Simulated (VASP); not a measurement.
# Gd (P6_3/mmc) in VASP: density of states with PBE

Aim: the density of states of Gd with PBE.

Everything below comes from runs of VASP 6.6.1. Logs are shortened: lines on timing, memory, paths and dates and some standing lists are left out, and cuts for length are marked.

## 1. The cell of the first run

Symmetry: P6_3/mmc, No. 194, hexagonal system. Conventional cell: a = 3.626 Å, b = 3.626 Å, c = 5.767 Å, α = 90.00°, β = 90.00°, γ = 120.00°. Within 4.7 Å of Gd (site symmetry -6m2) lie 12 Gd at 3.56 to 3.63 Å.

## 2. Density of states, PBE, collinear spin, ferromagnetic start

File POSCAR:

```
Gd
1.0
    3.6264642000      0.0000000000      0.0000000000
   -1.8132321000      3.1406117500      0.0000000000
    0.0000000000      0.0000000000      5.7674345100
Gd
2
Direct
    0.3333300000      0.6666700000      0.2500000000
    0.6666600000      0.3333300000      0.7500000000
```

File INCAR.step1:

```
PREC = Accurate
ENCUT = 520
EDIFF = 1E-6
ISMEAR = -1
SIGMA = 0.1
LREAL = False
LASPH = True
NELM = 150
ALGO = Normal
ISIF = 2
LWAVE = False
LCHARG = True
ISPIN = 2
MAGMOM = -4 -4
LMAXMIX = 6
GGA = PE
NBANDS = 29
```

File KPOINTS.step1:

```
regular mesh
0
Gamma
  8 8 4
```

File INCAR.step2:

```
PREC = Accurate
ENCUT = 520
EDIFF = 1E-6
ISMEAR = -5
SIGMA = 0.1
LREAL = False
LASPH = True
NELM = 150
ALGO = Normal
ISIF = 2
LWAVE = False
LCHARG = False
ISPIN = 2
MAGMOM = -4 -4
LORBIT = 11
LMAXMIX = 6
GGA = PE
NEDOS = 2001
ICHARG = 11
```

File KPOINTS.step2:

```
regular mesh
0
Gamma
  12 12 6
```

Potentials or basis: VASP PAW PBE potentials, release 64 (Gd).

Started as:

```sh
$ cat potpaw_PBE.64/Gd/POTCAR > POTCAR
$ cp INCAR.step1 INCAR
$ cp KPOINTS.step1 KPOINTS
$ mpirun -np 1 vasp_std > vasp.out
$ cp INCAR.step2 INCAR
$ cp KPOINTS.step2 KPOINTS
$ mpirun -np 1 vasp_std > vasp.out
```

OUTCAR:

```text
PREC = Accurate
   ENCUT = 520
   EDIFF = 1E-6
   ISMEAR = -5
   LREAL = False
   LASPH = True
   NELM = 150
   ISIF = 2
   ISPIN = 2
   LORBIT = 11
   GGA = PE
   ICHARG = 11

 ion  position               nearest neighbor table
   1  0.333  0.667  0.250-
   2  0.667  0.333  0.750-

  LATTYP: Found a hexagonal cell.
 ALAT       =     3.6264642000
 C/A-ratio  =     1.5903740371

  Lattice vectors:

 A1 = (   3.6264642000,   0.0000000000,   0.0000000000)
 A2 = (  -1.8132321000,   3.1406117500,   0.0000000000)
 A3 = (   0.0000000000,   0.0000000000,   5.7674345100)

Analysis of symmetry for initial positions (statically):
=====================================================================
 Subroutine PRICEL returns:
 Original cell was already a primitive cell.

 Routine SETGRP: Setting up the symmetry group for a
 hexagonal supercell.

 Subroutine GETGRP returns: Found  8 space group operations
 (whereof  2 operations were pure point group operations)
 out of a pool of 24 trial point group operations.

The static configuration has the point symmetry C_2 .
 The point group associated with its full space group is D_2h.

Analysis of symmetry for dynamics (positions and initial velocities):
=====================================================================
 Subroutine PRICEL returns:
 Original cell was already a primitive cell.

 Routine SETGRP: Setting up the symmetry group for a
 hexagonal supercell.

 Subroutine GETGRP returns: Found  8 space group operations
 (whereof  2 operations were pure point group operations)
 out of a pool of 24 trial point group operations.

The dynamic configuration has the point symmetry C_2 .
 The point group associated with its full space group is D_2h.

Analysis of structural, dynamic, and magnetic symmetry:
=====================================================================
 Subroutine PRICEL returns:
 Original cell was already a primitive cell.

 Routine SETGRP: Setting up the symmetry group for a
 hexagonal supercell.

 Subroutine GETGRP returns: Found  8 space group operations
 (whereof  2 operations were pure point group operations)
 out of a pool of 24 trial point group operations.

The overall configuration has the point symmetry C_2 .
 The point group associated with its full space group is D_2h.

 Subroutine INISYM returns: Found  8 space group operations
 (whereof  2 operations are pure point group operations),
 and found     1 'primitive' translations

----------------------------------------------------------------------------------------

                                     Primitive cell

  volume of cell :      65.6871

  direct lattice vectors                    reciprocal lattice vectors
     3.626464200  0.000000000  0.000000000     0.275750689  0.159204652  0.000000000
    -1.813232100  3.140611750  0.000000000     0.000000000  0.318409304  0.000000000
     0.000000000  0.000000000  5.767434510     0.000000000  0.000000000  0.173387318

  length of vectors
     3.626464200  3.626465609  5.767434510     0.318409427  0.318409304  0.173387318

  position of ions in fractional coordinates (direct lattice)
     0.333330000  0.666670000  0.250000000
     0.666660000  0.333330000  0.750000000

  ion indices of the primitive-cell ions
   primitive index   ion index
                 1           1
                 2           2

----------------------------------------------------------------------------------------

 KPOINTS: regular mesh

Automatic generation of k-mesh.
 Grid dimensions read from file:
 generate k-points for:   12   12    6

 Generating k-lattice:

  Cartesian coordinates                     Fractional coordinates (reciprocal lattice)
     0.022979224  0.013267054  0.000000000     0.083333333 -0.000000000  0.000000000
     0.000000000  0.026534109  0.000000000     0.000000000  0.083333333  0.000000000
     0.000000000  0.000000000  0.028897886     0.000000000  0.000000000  0.166666667

  Length of vectors
     0.026534119  0.026534109  0.028897886

  Shift w.r.t. Gamma in fractional coordinates (k-lattice)
     0.000000000  0.000000000  0.000000000

 TETIRR: Found   2196 inequivalent tetrahedra from     5184

 Subroutine IBZKPT returns following result:
 ===========================================

 Found    172 irreducible k-points:

 Following reciprocal coordinates:
            Coordinates               Weight
  0.000000  0.000000  0.000000      1.000000
  0.083333 -0.000000  0.000000      4.000000
  0.000000  0.083333  0.000000      2.000000
  0.166667 -0.000000  0.000000      4.000000
  0.000000  0.166667  0.000000      2.000000
  0.250000 -0.000000  0.000000      4.000000
[... 16 lines left out ...]
 -0.083333  0.416667  0.000000      4.000000
 -0.416667  0.333333  0.000000      4.000000
 [... further k-points ...]
   k-points           NKPTS =    172   k-points in BZ     NKDIM =    172   number of bands    NBANDS=     26
   number of dos      NEDOS =   2001   number of ions     NIONS =      2
   total plane-waves  NPLWV =  37632
   dimension x,y,z NGX =    28 NGY =   28 NGZ =   48
   dimension x,y,z NGXF=    56 NGYF=   56 NGZF=   96
   ions per type =               2
   NGX,Y,Z   is equivalent  to a cutoff of  12.84, 12.84, 13.84 a.u.
   NGXF,Y,Z  is equivalent  to a cutoff of  25.67, 25.67, 27.67 a.u.
 SYSTEM =  unknown system
   PREC   = accura    normal or accurate (medium, high low for compatibility)
   ISTART =      0    job   : 0-new  1-cont  2-samecut
   ICHARG =     11    charge: 1-file 2-atom 10-const
   ISPIN  =      2    spin polarized calculation?
   LNONCOLLINEAR =      F non collinear calculations
   LSORBIT =      F    spin-orbit coupling
   LASPH  =      T    aspherical Exc in radial PAW
   ENCUT  =  520.0 eV  38.22 Ry    6.18 a.u.   6.74  6.74 10.72*2*pi/ulx,y,z
   NELM   =    150;   NELMIN=  2; NELMDL=  0     # of ELM steps
   EDIFF  = 0.1E-05   stopping-criterion for ELM
   LREAL  =      F    real-space projection
   EDIFFG = 0.1E-04   stopping-criterion for IOM
   NSW    =      0    number of steps for IOM
   IBRION =     -1    ionic relax: 0-MD 1-quasi-New 2-CG
   NFREE  =      0    steps in history (QN), initial steepest desc. (CG)
   ISIF   =      2    stress and relaxation
   ISYM   =      2    0-nonsym 1-usesym 2-fastsym
   POTIM  = 0.5000    time-step for ionic-motion
   TEBEG  =    0.0;   TEEND  =   0.0 temperature during run
   PSTRESS=    0.0 pullay stress
   NELECT =      36.0000    total number of electrons
   NUPDOWN=      -1.0000    fix difference up-down
   EMIN   =  10.00;   EMAX   =-10.00  energy-range for DOS
   EFERMI =   0.00;   METHOD = LEGACY
   ISMEAR =    -5;   SIGMA  =   0.10  broadening in eV -4-tet -1-fermi 0-gaus
   EFERMI_NEDOS =   21; number of points for ismear=-14 and -15
   IALGO  =     38    algorithm
   IMIX   =      4    mixing-type and parameters
     AMIX     =   0.40;   BMIX     =  1.00
     AMIX_MAG =   1.60;   BMIX_MAG =  1.00
  volume/ion in A,a.u.               =      32.84       221.64
  Fermi-wavevector in a.u.,A,eV,Ry     =   1.339725  2.531713 24.420583  1.794862
  Thomas-Fermi vector in A             =   2.468094
   LORBIT       =     11    0 simple, 1 ext, 2 COOP (PROOUT), +10 PAW based schemes
   GGA     = PE    functional components
   LHFCALC =     F    Hartree Fock is set to
   AEXX    =    0.0000 exact exchange contribution
   IVDW    =     0    specifies the selected vdW correction
   LEPSILON=     F    determine dielectric tensor
   LRPA    =     F    only Hartree local field effects (RPA)
 spin polarized calculation
 Fermi weights with tetrahedron method with Bloechl corrections
  energy-cutoff  :      520.00
  volume of cell :       65.69
 maximum number of plane-waves:      1798

 number of electron      36.0000004 magnetization     -15.2165422

 Free energy of the ion-electron system (eV)
  ---------------------------------------------------
  ext. energy  EPLUGINS =         0.00000000
  ---------------------------------------------------
  free energy    TOTEN  =       -23.41388354 eV

  energy without entropy =      -23.41388354  energy(sigma->0) =      -23.41388354

 E-fermi :   3.0194     XC(G=0): -10.0013

 val. band max:        3.1016004086   @ k =   0.3333   0.3333   0.1667
 cond. band min:       2.8971736747   @ k =   0.3333   0.3333   0.5000
 fundamental gap:     -0.2044267338
 Fermi energy:         3.0194486070

 spin component 1

 k-point     1 :       0.0000    0.0000    0.0000
  band No.  band energies     occupation
      1     -39.0022      1.00000
      2     -38.9119      1.00000
      3     -17.7670      1.00000
      4     -16.9994      1.00000
      5     -16.9994      1.00000
      6     -16.8712      1.00000
[... 18 lines left out ...]
     25       5.1780      0.00000
     26       5.4655      0.00000

 k-point     2 :       0.0833   -0.0000    0.0000
  band No.  band energies     occupation
      1     -38.9976      1.00000
      2     -38.9100      1.00000
      3     -17.7480      1.00000
      4     -17.0418      1.00000
      5     -17.0134      1.00000
      6     -16.9157      1.00000
[... 18 lines left out ...]
     25       4.9504      0.00000
     26       5.1059      0.00000

 k-point     3 :       0.0000    0.0833    0.0000
  band No.  band energies     occupation
      1     -38.9976      1.00000
      2     -38.9100      1.00000
      3     -17.7480      1.00000
      4     -17.0418      1.00000
      5     -17.0134      1.00000
      6     -16.9157      1.00000
[... 572 lines left out ...]
 k-point    23 :      -0.0833    0.4167    0.0000
  band No.  band energies     occupation
      1     -38.9362      1.00000
      2     -38.8938      1.00000
      3     -17.5259      1.00000
      4     -17.4537      1.00000
      5     -17.3883      1.00000
      6     -17.1776      1.00000
[... 18 lines left out ...]
     25       3.8070      0.00000
     26       4.1628      0.00000

 k-point    24 :      -0.4167    0.3333    0.0000
  band No.  band energies     occupation
      1     -38.9362      1.00000
      2     -38.8938      1.00000
      3     -17.5259      1.00000
      4     -17.4537      1.00000
      5     -17.3883      1.00000
      6     -17.1776      1.00000
[... 18 lines left out ...]
     25       3.8070      0.00000
     26       4.1629      0.00000

 [... further k-points ...]

 spin component 2

 k-point     1 :       0.0000    0.0000    0.0000
  band No.  band energies     occupation
      1     -42.2312      1.00000
      2     -42.1592      1.00000
      3     -20.0020      1.00000
      4     -19.3715      1.00000
      5     -19.3714      1.00000
      6     -19.2623      1.00000
[... 18 lines left out ...]
     25       4.0776      0.00000
     26       4.3539      0.00000

 k-point     2 :       0.0833   -0.0000    0.0000
  band No.  band energies     occupation
      1     -42.2276      1.00000
      2     -42.1578      1.00000
      3     -19.9863      1.00000
      4     -19.4059      1.00000
      5     -19.3828      1.00000
      6     -19.2985      1.00000
[... 18 lines left out ...]
     25       3.8491     -0.00030
     26       3.9716      0.00000

 k-point     3 :       0.0000    0.0833    0.0000
  band No.  band energies     occupation
      1     -42.2276      1.00000
      2     -42.1578      1.00000
      3     -19.9863      1.00000
      4     -19.4060      1.00000
      5     -19.3827      1.00000
      6     -19.2986      1.00000
[... 572 lines left out ...]
 k-point    23 :      -0.0833    0.4167    0.0000
  band No.  band energies     occupation
      1     -42.1788      1.00000
      2     -42.1450      1.00000
      3     -19.8012      1.00000
      4     -19.7435      1.00000
      5     -19.6911      1.00000
      6     -19.5178      1.00000
[... 18 lines left out ...]
     25       1.9680      1.00000
     26       2.7965      1.00000

 k-point    24 :      -0.4167    0.3333    0.0000
  band No.  band energies     occupation
      1     -42.1788      1.00000
      2     -42.1450      1.00000
      3     -19.8011      1.00000
      4     -19.7436      1.00000
      5     -19.6910      1.00000
      6     -19.5180      1.00000
[... 18 lines left out ...]
     25       1.9680      1.00000
     26       2.7965      1.00000

 [... further k-points ...]
[... 5 lines left out ...]
  --------------------------------------------------------------------------------------
  -------------------------------------------------------------------------------------
  Total       -2.6652449     -2.6671677     -2.3888353      0.0000000      0.0000000      0.0000000
  in kB      -65.0080860    -65.0549860    -58.2661691      0.0000000      0.0000000      0.0000000
  external PRESSURE =     -62.7764137 kB  Pullay stress =       0.0000000 kB

 VOLUME and BASIS-vectors are now :
 -----------------------------------------------------------------------------
  energy-cutoff  :      520.00
  volume of cell :       65.69
      direct lattice vectors                 reciprocal lattice vectors
     3.626464200  0.000000000  0.000000000     0.275750689  0.159204652  0.000000000
    -1.813232100  3.140611750  0.000000000     0.000000000  0.318409304  0.000000000
     0.000000000  0.000000000  5.767434510     0.000000000  0.000000000  0.173387318

 POSITION                                       TOTAL-FORCE (eV/Angst)
 -----------------------------------------------------------------------------------
     -0.00002      2.09375      1.44186        -0.000000     -0.001196      0.000000
      1.81321      1.04686      4.32558         0.000000      0.001196     -0.000000
 -----------------------------------------------------------------------------------
    total drift:                               -0.000000     -0.000000     -0.000000

  FREE ENERGIE OF THE ION-ELECTRON SYSTEM (eV)
  ---------------------------------------------------
  free  energy   TOTEN  =       -23.4138835382 eV

  energy  without entropy=      -23.4138835382  energy(sigma->0) =      -23.41388354

 total charge

# of ion       s       p       d       f       tot
--------------------------------------------------
    1        2.074   5.568   0.581   6.956  15.179
    2        2.074   5.568   0.581   6.956  15.179
--------------------------------------------------
tot          4.148  11.137   1.162  13.911  30.358

 magnetization (x)

# of ion       s       p       d       f       tot
--------------------------------------------------
    1       -0.004   0.050  -0.225  -6.844  -7.023
    2       -0.004   0.050  -0.225  -6.844  -7.023
--------------------------------------------------
tot         -0.008   0.100  -0.450 -13.687 -14.046
```

Wall time 13 min (1 thread of Intel Xeon 6975P-C (Granite Rapids), shared host); peak memory 0.55 GiB.

Results:

| Property | Result |
| --- | --- |
| Net moment | -15.22 μB per cell |
| Site moments | Gd -7.02 μB |
| Valence electrons inside the program's atomic spheres | Gd 15.18 |

Levels at points of the mesh, in eV from the Fermi level:
Spin up:
| k point | band 7 | band 8 | band 9 | band 10 | band 11 | band 12 | band 13 | band 14 |
| --- | --- | --- | --- | --- | --- | --- | --- | --- |
| (0.00, 0.00, 0.00) | -19.89 | -19.88 | -4.19 | -1.46 | 0.40 | 0.44 | 0.49 | 0.56 |
| (0.50, 0.00, 0.00) | -20.10 | -19.99 | -1.07 | -0.93 | -0.60 | 0.44 | 0.50 | 0.57 |
| (0.00, 0.50, 0.00) | -20.10 | -19.99 | -1.07 | -0.93 | -0.60 | 0.44 | 0.50 | 0.57 |
| (0.00, 0.00, 0.50) | -19.96 | -19.96 | -2.63 | -2.63 | 0.31 | 0.31 | 0.52 | 0.52 |
| (0.50, 0.00, 0.50) | -20.10 | -20.10 | -1.36 | -1.36 | 0.26 | 0.26 | 0.54 | 0.54 |
| (0.00, 0.50, 0.50) | -20.10 | -20.10 | -1.36 | -1.36 | 0.26 | 0.26 | 0.54 | 0.54 |
Spin down:
```
           k point  band 22  band 23  band 24  band 25  band 26
(0.00, 0.00, 0.00)    -4.68    -4.67    -2.51     1.06     1.33
(0.50, 0.00, 0.00)    -4.68    -2.18    -1.77    -1.32    -0.10
(0.00, 0.50, 0.00)    -4.68    -2.18    -1.77    -1.32    -0.10
(0.00, 0.00, 0.50)    -4.68    -3.60    -3.60     0.48     0.48
(0.50, 0.00, 0.50)    -4.70    -2.19    -2.19    -0.48    -0.48
(0.00, 0.50, 0.50)    -4.70    -2.19    -2.19    -0.48    -0.48
```

Caveat: the bands computed are all filled at some k points, so no gap is given; spin-orbit coupling is left out, which moves the levels of the heavy elements. The state reached can hang on the start; a lower one may exist.

A closer look at the VASP input:

There is a warning in the output of the VASP run above:

```
Your highest band is occupied at some k-points! Unless you are
performing a calculation for an insulator or semiconductor, without
unoccupied bands, you have included TOO FEW BANDS!! Please increase
the parameter NBANDS in file INCAR to ensure that the highest band
is unoccupied at all k-points. It is always recommended to include
a few unoccupied bands to accelerate the convergence of
molecular-dynamics runs (even for insulators or semiconductors),
since the presence of unoccupied bands improves wavefunction
prediction and helps to suppress 'band-crossings'.
```

With 26 bands the highest one wasn't always empty. A run without an empty band can't tell whether further states should be occupied, and if they should, its results are off.

The run was repeated with this line in the INCAR, and nothing else changed:

```
NBANDS = 37
```

The warning no longer appears.

|  | first run | second run |
| --- | --- | --- |
| size of the cell's net moment (μB) | 15.22 | 15.22 |

Here the values hardly move, which could only be known by checking.

Both runs used VASP 6.6.1, the later one in a build with local bug fixes. The second took 13 min on one core of an Intel Xeon 6975P-C, on a shared host.
